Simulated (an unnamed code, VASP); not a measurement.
# Cross-check of ZrSeS between VASP and the unnamed code, part 2 of 2

Aim: how closely do two programs agree when they are given the same cell, functional and k mesh? The cell is taken from a series of runs on this material, whose earlier steps may have relaxed, scaled, displaced or heated it; both programs get it as it stands.

VASP 6.6.1 and the unnamed code.

So far: Set-up; VASP: G0W0 gap, HSE06.

## (3) the unnamed code: G0W0 gap, HSE06

Level of this step: the unnamed code beside VASP: G0W0 on Kohn-Sham DFT, plane waves, HSE06 (unnamed code).

The unnamed code runs on its PAW soft_1 files.

The same cell, functional and mesh now go to the unnamed code, which takes its cutoff from its data sets.

input.yaml reads:

```yaml
crystal:
  lattice:
    - [3.6593573383, 0.0, 0.0]
    - [-1.8296786691, 3.1690964165, 0.0]
    - [0.0, 0.0, 29.3]
  atoms:
    - { symbol: Zr, position: [0.0, 0.0, 0.5040605163] }
    - { symbol: S, position: [0.3333333333, 0.6666666667, 0.5518313678] }
    - { symbol: Se, position: [0.6666666667, 0.3333333333, 0.4481686322] }
  periodic: [true, true, false]
kpoints:
  mp_grid: { grid: [6, 6, 1] }
hamiltonian:
  xc: hse06
  pseudopotentials: { kind: paw, paw: { folder: soft_1 } }
scf:
  occupations: { method: fixed }
gw:
  n_empty_bands: 232
  ecut_chi: 45
  qp_bands: [v2, c2]
  qp_kpoints: band_edges
  screening: { model: contour_deformation }
```

Command:

```sh
dft run input.yaml --threads 4 --pin off --max-ram 17510MiB --backend cpu --events-out ev --progress --plain --runs-dir out
```

Numbers of over 12 decimals in the logs are rounded to 6 here.

What it wrote:

```text
Engine: dft, aarch64-unknown-linux-gnu
Pseudopotentials: kind: paw
Pseudopotential: Zr, paw, valence charge 12, recommended cutoff 420 eV (normal), soft_1/Zr.paw
Pseudopotential: S, paw, valence charge 6, recommended cutoff 420 eV (normal), soft_1/S.paw
Pseudopotential: Se, paw, valence charge 16, recommended cutoff 420 eV (normal), soft_1/Se.paw
Functional definition: HSE06
  parameter a = 0.25
  parameter omega = 0.11/bohr
  exchange = pbe_x - a*pbe_x_sr(omega) + a*exact_x_sr(omega)
  correlation = pbe_c
davidson cushion auto → on  (no smearing: the cushion is to keep the highest requested band from converging to the state above it; pin scf.eigensolver.cushion to override)
Crystal: 3 atoms, lattice volume = 339.788 Å³
Basis set: ecut = 420 eV, 6577 PW (Γ)
Bands: 21, of which v1, the nominal top of the filled ones, is band 17 counted from 1 (16 counted from 0)
Symmetry: 6 space group operations
Space group: P3m1 (ITA 156), of the structure as read, at distance tolerance 7.0e-5 Å
k-points: 7 of 36 (time reversal used)
Non-local potential: Zr, projectors of the file, l = 0: 3, l = 1: 2, l = 2: 2, l = 3: 1
Non-local potential: S, projectors of the file, l = 0: 2, l = 1: 2, l = 2: 1
Non-local potential: Se, projectors of the file, l = 0: 2, l = 1: 2, l = 2: 3, l = 3: 1
PAW form: soft (Blöchl's): semilocal exchange-correlation on the pseudo side does not see the compensation charge
PAW frozen core: Zr, regenerated for the run's functional, and the local potential with it (the file was generated under x = pbe(κ = 0.804, μ = 0.219515), c = pbe(β = 0.066725))
PAW frozen core: S, regenerated for the run's functional, and the local potential with it (the file was generated under x = pbe(κ = 0.804, μ = 0.219515), c = pbe(β = 0.066725))
PAW frozen core: Se, regenerated for the run's functional, and the local potential with it (the file was generated under x = pbe(κ = 0.804, μ = 0.219515), c = pbe(β = 0.066725))
PAW one-centre angular grid: Zr, 590 points (default); XC on 64 Gauss nodes
PAW one-centre angular grid: S, 110 points (default); XC on 64 Gauss nodes
PAW one-centre angular grid: Se, 590 points (default); XC on 64 Gauss nodes
Initial density: superposition of atomic densities (neutral atoms: chi_scale 0, normalization atom)
Initial wavefunctions: pseudopotential atomic-orbital guess
Functional: x = pbe(κ = 0.804, μ = 0.219515), c = pbe(β = 0.066725), warm-up for x = pbe(κ = 0.804, μ = 0.219515) + 0.25 (exact − pbe) at short range (hse, ω = 0.207870 Å⁻¹), c = pbe(β = 0.066725); HSE06 as pw.x's `hse` composes it (authors' and Libxc's form: `xc: wpbeh`)
iter 1 solved again at ethr=6.24e-3 eV; its pass at ethr=1.00e-1 eV (dr2=2.12e0 eV) is discarded
SCF iter   1: F=—  HF=-10559.955099 eV  |F-HF|=—  |Δ(HF+E_count)|=         —  Δρ=2.00e-2  dr2=2.13e0  ethr=6.24e-3  ⟨swp⟩=3.7  Hψ=816  notcnv=0
preconditioner: auto → none  [insulator: Δε(μ)=1.157 eV  Ē_g=8.336 eV  n_scr=16 (ndim 8)  ℏωp=8.1 eV  f_vac=0.759]
SCF iter   2: F=—  HF=-10559.407739 eV  |F-HF|=—  |Δ(HF+E_count)|=   5.47e-1  Δρ=9.63e-3  dr2=5.70e-1  ethr=6.24e-3  ⟨swp⟩=3.0  Hψ=404  notcnv=0
SCF iter   3: F=—  HF=-10559.430530 eV  |F-HF|=—  |Δ(HF+E_count)|=   2.28e-2  Δρ=6.61e-3  dr2=7.27e-1  ethr=1.68e-3  ⟨swp⟩=4.3  Hψ=411  notcnv=0  defer=1
SCF iter   4: F=—  HF=-10559.353129 eV  |F-HF|=—  |Δ(HF+E_count)|=   7.74e-2  Δρ=4.14e-3  dr2=1.80e-1  ethr=1.68e-3  ⟨swp⟩=3.1  Hψ=354  notcnv=0
SCF iter   5: F=—  HF=-10559.330091 eV  |F-HF|=—  |Δ(HF+E_count)|=   2.30e-2  Δρ=2.34e-3  dr2=2.05e-2  ethr=5.29e-4  ⟨swp⟩=3.0  Hψ=354  notcnv=0
SCF iter   6: F=—  HF=-10559.330495 eV  |F-HF|=—  |Δ(HF+E_count)|=   4.03e-4  Δρ=9.59e-4  dr2=2.66e-3  ethr=6.02e-5  ⟨swp⟩=3.3  Hψ=367  notcnv=0
iter 7 solved again at ethr=4.98e-7 eV; its pass at ethr=7.82e-6 eV (dr2=1.69e-4 eV) is discarded
SCF iter   7: F=—  HF=-10559.330803 eV  |F-HF|=—  |Δ(HF+E_count)|=   3.09e-4  Δρ=2.77e-4  dr2=1.79e-4  ethr=4.98e-7  ⟨swp⟩=4.0  Hψ=796  notcnv=0
SCF iter   8: F=-10559.330831 eV  HF=-10559.330837 eV  |F-HF|=5.24e-6  |Δ(HF+E_count)|=   3.34e-5  Δρ=8.25e-5  dr2=1.70e-5  ethr=4.98e-7  ⟨swp⟩=2.9  Hψ=338  notcnv=0
SCF 1 stopped early in 8 iterations: F = -10559.330831 eV  dr2 = 1.70e-5
  greatest PAW one-centre occupation: 1.000 electrons in one spin orbital (limit 2), on the Se atom at site 2 (counted from 0), in its partial waves of l = 2
Initial density: handed on by an earlier stage of this run
Initial wavefunctions: those handed on with the density
Functional: x = pbe(κ = 0.804, μ = 0.219515) + 0.25 (exact − pbe) at short range (hse, ω = 0.207870 Å⁻¹), c = pbe(β = 0.066725); HSE06 as pw.x's `hse` composes it (authors' and Libxc's form: `xc: wpbeh`)
Exchange kernel: α = 0.2500, screened, ω = 0.2079 Å⁻¹, Wigner–Seitz truncation, v(0) = 1046.4173 eV·Å³, q-mesh 6×6×1, nearest image of the exchange supercell L = 21.96 Å, pair-density grid 18×18×125, without the augmentation charges, whose exchange is taken in its separable form by FFT convolution over the k-point mesh (sized by the pseudopotential files, 24×24×200 at the most), smooth part of the exact exchange by density-matrix convolution
Frozen-core exchange: fock
[...]
preconditioner: auto → none  [insulator: Δε(μ)=1.407 eV  Ē_g=9.340 eV  n_scr=16 (ndim 8)  ℏωp=8.1 eV  f_vac=0.769]
[...]
SCF iter   3: F=—  HF=-10563.980364 eV  |F-HF|=—  |Δ(HF+E_count)|=   9.89e-7  Δρ=1.08e-5  dr2=6.47e-7  ethr=5.11e-9  ⟨swp⟩=4.4  Hψ=383  notcnv=0  defer=1
iter 4 solved again at ethr=3.87e-11 eV; its pass at ethr=1.69e-9 eV (dr2=1.31e-8 eV) is discarded
SCF iter   4: F=-10563.980364 eV  HF=-10563.980364 eV  |F-HF|=1.87e-8  |Δ(HF+E_count)|=   1.29e-7  Δρ=2.23e-6  dr2=2.61e-8  ethr=3.87e-11  ⟨swp⟩=4.6  Hψ=818  notcnv=0
SCF 3 converged in 4 iterations: F = -10563.980364 eV  dr2 = 2.61e-8
hybrid outer 2: dexx = +1.750e-6 eV, tail = 9.38e-8 eV, Δε = 3.76e-3 eV (about 2.19e-4 eV left of the loop's levels)
NSCF: frozen V_eff on 7 k-points
Exchange-term sweep: 0 of 7 (spin, k) points
Exchange-term sweep: 1 of 7 (spin, k) points
Exchange-term sweep: 2 of 7 (spin, k) points
Exchange-term sweep: 3 of 7 (spin, k) points
Exchange-term sweep: 4 of 7 (spin, k) points
Exchange-term sweep: 5 of 7 (spin, k) points
Exchange-term sweep: 6 of 7 (spin, k) points
Exchange-term sweep: 7 of 7 (spin, k) points
G₀W₀ screening: q 1/7
[... further progress lines ...]
hybrid SCF converged: 2 outer / 11 inner (+8 warm-up), last move |dexx| = 1.75e-6 eV, tail = 9.38e-8 eV
Stability not checked: this state was not tested for a lower state beside it, because the functional holds exact exchange (a hybrid, or Hartree-Fock), whose exchange loop this test does not read (fock_operator; see scf.lower_state_search)
Free energy (F): -10563.980364 eV
Frozen-core exchange: fock
Harris-Foulkes:  -10563.980364 eV  (|F-HF|=1.87e-8)
Internal energy: -10563.980364 eV  (E = F + TS)
E sigma→0 (E₀):  -10563.980364 eV
Fermi energy:    -6.253329 eV
--- Per-component energies (eV) ---
  E_band       = -1086.103445
  E_kinetic    = 532.132374
  E_local      = -56522.631489  (includes V_loc(G=0)·N_el)
  E_nonlocal   = -249.935659
  E_hartree    = 27939.534884
  E_xc         = -265.893396
  E_vxc        = -286.265729  (∫ρ·V_xc dr)
  E_exx        = -111.221121  (= α·E_x^exact, valence–valence)
  E_paw        = -5656.972654  (= ΣΔE_a)
  E_vpaw       = -216.025481  (= ΣTr[D̂ρ^β])
  E_aug_tail   = -0.000404  (compensation charges beyond the density's cutoff)
  E_ewald      = 23772.565524
  E_core_change = -1.558423  (= ΣΔE_core)
  E_smearing   = -0.000000  (= −TS)
  E_closure    = 0.000000  (closes the sum)
  Σ components = -10563.980364   (vs F -10563.980364, Δ=-3.64e-12)
--- Band table (eV; the first three rows and the last of 7) ---
  k-point 0: bands = [... 13 lower, -9.5663, -7.7098, -6.2533, -6.2533, -4.2496, -4.2496]
  k-point 1: bands = [... 13 lower, -9.4405, -8.0467, -7.1951, -6.9354, -4.3054, -3.3965]
  k-point 2: bands = [... 13 lower, -9.4352, -9.3704, -7.6577, -7.4269, -4.8119, -2.5829]
  k-point 6: bands = [... 13 lower, -10.1678, -8.9316, -8.6363, -8.6114, -3.3177, -2.8315]
  the weakly bound empty levels are not read free of the cell's end (exact_exchange)
  guard bands above this table: 2 of the run's 21 bands. The solve was not asked for them (output.publish_guard_bands: true or output.eigenvalues: true publishes all)
--- G₀W₀: contour deformation, 7 samples at zero and on the imaginary axis and 2 off it, 36 q-points, 232 empty bands' worth ---
  eigenvalues of the whole cell's RPA ε∞ on this k-mesh (on a slab, of 1 + 4πα/V) = 1.1578, 3.0999, 3.0999; static W/v taken at q = 0 is 0.527285
  gw.qp_kpoints: band_edges: 6 of 7 stored k-points solved, in 1 pass; an edge of the gap read off the rows below is read off those points alone
    valence top: of the k-points left out ik 5 came nearest to being solved in a further pass, in band 17 (counted from 1, as in the quasiparticle table): it holds the edge there only if its correction is more favourable than any solved in that band by at least 1.740 eV; those differ by 0.088 eV
    conduction bottom: of the k-points left out ik 5 came nearest to being solved in a further pass, in band 18 (counted from 1, as in the quasiparticle table): it holds the edge there only if its correction is more favourable than any solved in that band by at least 0.895 eV; those differ by 0.073 eV
    ik  band        ε_KS         Σx   Σc(E_QP)       V_xc       Z   E_QP_lin       E_QP  E_QP is
     0    16     -6.2533   -17.7576     1.5772   -16.2928  0.7581    -6.1412    -6.1409  root
     0    17     -6.2533   -17.7576     1.5772   -16.2928  0.7581    -6.1412    -6.1409  root
     0    18     -4.2496   -10.1599    -4.2352   -15.0916  0.7475    -3.5359    -3.5531  root
     0    19     -4.2496   -10.1599    -4.2352   -15.0916  0.7475    -3.5359    -3.5531  root
     1    16     -7.1951   -17.2137     1.9559   -15.2757  0.7464    -7.1772    -7.1772  root
     1    17     -6.9354   -17.2442     1.4766   -15.8473  0.7514    -6.8558    -6.8556  root
     1    18     -4.3054    -9.9296    -4.0000   -14.5955  0.7493    -3.6240    -3.6394  root
     1    19     -3.3965   -10.5977    -4.3357   -15.6160  0.7341    -2.6945    -2.7139  root
     2    16     -7.6577   -17.4618     2.1022   -15.3931  0.7396    -7.6243    -7.6242  root
     2    17     -7.4269   -17.5100     1.8159   -15.7573  0.7454    -7.3638    -7.3636  root
     2    18     -4.8119    -9.5753    -3.7304   -13.9413  0.7544    -4.1632    -4.1764  root
     2    19     -2.5829   -10.5748    -4.9219   -16.1660  0.7189    -1.8946    -1.9137  root
     3    16     -8.0580   -17.3968     2.2172   -15.1848  0.7335    -8.0529    -8.0529  root
     3    17     -7.4507   -17.7469     1.9837   -15.8241  0.7459    -7.3899    -7.3898  root
     3    18     -5.0242    -9.7021    -3.5951   -13.9380  0.7555    -4.3703    -4.3834  root
     3    19     -2.2879   -10.8812    -5.2254   -16.8018  0.7172    -1.5701    -1.5927  root
     4    16     -8.0472   -17.1116     1.8113   -15.3741  0.7323    -7.9736    -7.9733  root
     4    17     -7.2843   -17.6331     2.0373   -15.6422  0.7442    -7.2379    -7.2378  root
     4    18     -3.9205    -9.7546    -4.2000   -14.5907  0.7426    -3.2683    -3.2843  root
     4    19     -3.4991   -10.0528    -4.0172   -14.7179  0.7388    -2.8353    -2.8513  root
     6    16     -8.6363   -17.6220     2.2517   -15.4434  0.7173    -8.5633    -8.5631  root
     6    17     -8.6114   -17.5853     2.4993   -15.1104  0.7214    -8.5870    -8.5869  root
     6    18     -3.3177    -9.6371    -4.7059   -14.9668  0.7352    -2.6771    -2.6939  root
     6    19     -2.8315   -10.3662    -4.5295   -15.5564  0.7221    -2.1549    -2.1707  root
```

Elapsed: 5.6 min, on 4 threads of Arm Neoverse V1, shared host; peak memory 4.8 GiB.

The column dr2 measures how far the density is from self-consistency, as an energy; F and HF (Harris–Foulkes) agree once it is small.

## (4) Comparison

Known differences besides the potentials themselves: exact exchange at q = 0 is treated differently, which shows on coarse meshes; VASP keeps PBE cores, the unnamed code makes them for the functional; fixed occupations in the unnamed code, narrow Gaussian smearing in VASP; the unnamed code cuts the interaction across the vacuum, VASP repeats the sheet without a dipole correction; the data sets hold 34 valence electrons in the unnamed code (on its PAW soft_1 files) and 24 in VASP; the cutoff is 420 eV in the unnamed code and 370 eV in VASP; the unnamed code integrates over frequency by contour deformation, VASP on a grid of NOMEGA points; the unnamed code's G0W0 levels solve the quasiparticle equation, VASP's are linearised. Total energies have different zeros and are not compared.

Compared:

```csv
quantity,unnamed code,VASP,difference
G0W0 gap on the mesh (eV),1.76,2.20,-0.44
Kohn-Sham gap under it (eV),1.23,1.25,-0.02
```

Where the cell holds vacuum, a pressure given here is an average over it and none of the material.

## (5) Summary of results

```json
{"difference in G0W0 gap on the mesh (G0W0 gap, HSE06)": "-0.44 eV"}
```

The difference in G0W0 gap on the mesh is -0.44 eV (G0W0 gap, HSE06). The data sets hold unlike numbers of valence electrons (34 in the unnamed code and 24 in VASP), so part of the differences may come from the potentials. What causes the difference of the G0W0 gap, HSE06 pair stays open here. How closely two codes agree says nothing of how well the functional describes the real material.

## Rerun on a finer frequency grid

The input and log of the run discussed here aren't shown above.

VASP gave no warning about it, but the frequency grid of VASP's G0W0 run is coarse. NOMEGA = 64 has to cover frequencies up to 115 eV, and near 10 eV its points are 0.47 eV apart. Unless CSHIFT is set, fewer frequencies also mean a wider broadening of the response, and a wide broadening shifts the quasiparticle levels.

The cure is more frequencies, with the end of the grid's dense part (OMEGAMAX) set by hand. CSHIFT is fixed as well, or the broadening would change with every grid. After a fresh ground state and empty bands, the GW step runs with these changes:

```diff
-NOMEGA = 64
+NOMEGA = 384
+KPAR = 2
+MAXMEM = 1400
+OMEGAMAX = 30
+CSHIFT = 0.2
```

MAXMEM only caps each rank's memory and KPAR shares the k points among the ranks. Started by `mpirun -np 16 vasp_std`, it gives these band edges in OUTCAR:

```text
 k-point   1 :       0.0000    0.0000    0.0000
  band No.  KS-energies  QP-energies   sigma(KS)   V_xc(KS)     V^pw_x(r,r')   Z            occupation Imag(sigma)
    ...
     12      -4.0671      -4.0428     -13.4735     -13.5044     -14.9825       0.7885       2.0000       0.0242
    ...
 k-point   4 :       0.5000    0.0000    0.0000
  band No.  KS-energies  QP-energies   sigma(KS)   V_xc(KS)     V^pw_x(r,r')   Z            occupation Imag(sigma)
    ...
     13      -2.8160      -1.9900     -11.0450     -12.1037      -7.8558       0.7802       0.0000      -0.0456
```

One finer run alone wouldn't show convergence, so it is part of a series:

| run | NOMEGA | OMEGAMAX (eV) | CSHIFT (eV) | spacing near 10 eV (eV) | gap (eV) |
| --- | --- | --- | --- | --- | --- |
| first run | 64 | default | default | 0.47 | 2.200 |
| the same again | 64 | default | default | 0.47 | 2.200 |
| test | 192 | 30 | 0.4 | 0.28 | 2.085 |
| test | 192 | 30 | 0.2 | 0.28 | 2.049 |
| rerun | 384 | 30 | 0.2 | 0.14 | 2.053 |
| test | 384 | 30 | 0.1 | 0.14 | 2.041 |

Doubling the grid from 192 to 384 points moves the gap by 4 meV. Halving the broadening from 0.4 to 0.2 eV moves it by 36 meV, and halving it again by 12 meV. So the frequency integration is now good to about 0.03 eV. The first run was on 8 MPI ranks of Intel Xeon 6975P-C (Granite Rapids), shared host. The new runs used another build of VASP 6.6.1, on 16 MPI ranks of AMD EPYC (Zen 3) in a virtual machine, shared host.

The quasiparticle gap on this mesh is 2.05 eV, not 2.20 eV: the first grid put it 0.15 eV (7 %) too high. The GW correction to the starting gap is +0.80 eV in place of +0.95 eV. Any other number that rests on VASP's first quasiparticle levels is still that of the coarse grid. Convergence in the bands, the response cutoff and the k mesh is a separate matter, which this test doesn't settle.

Beside the unnamed code, whose run is unchanged:

| quantity (eV) | unnamed code | VASP, first | VASP, rerun | difference, first | difference, rerun |
| --- | --- | --- | --- | --- | --- |
| G0W0 gap | 1.76 | 2.20 | 2.05 | -0.44 | -0.30 |

The two programs' G0W0 gaps were 0.44 eV apart, and now are 0.30 eV apart. Part of the first difference came from VASP's frequency grid.

[Lines on the potential files, build, host, timing and source positions are cut from VASP's logs without a mark.]

[Logs are printed without paths, hosts, clocks, repeated set-up lines and the standing remarks that a program may print on its own settings, such as how far it seeks lower states.]

[Hosts, paths, dates, database ids (printed as entryN), source tags and the programs' standing remarks are cut or masked in the printed files.]

[VASP runs that did not converge can be left out without a line of their own.]
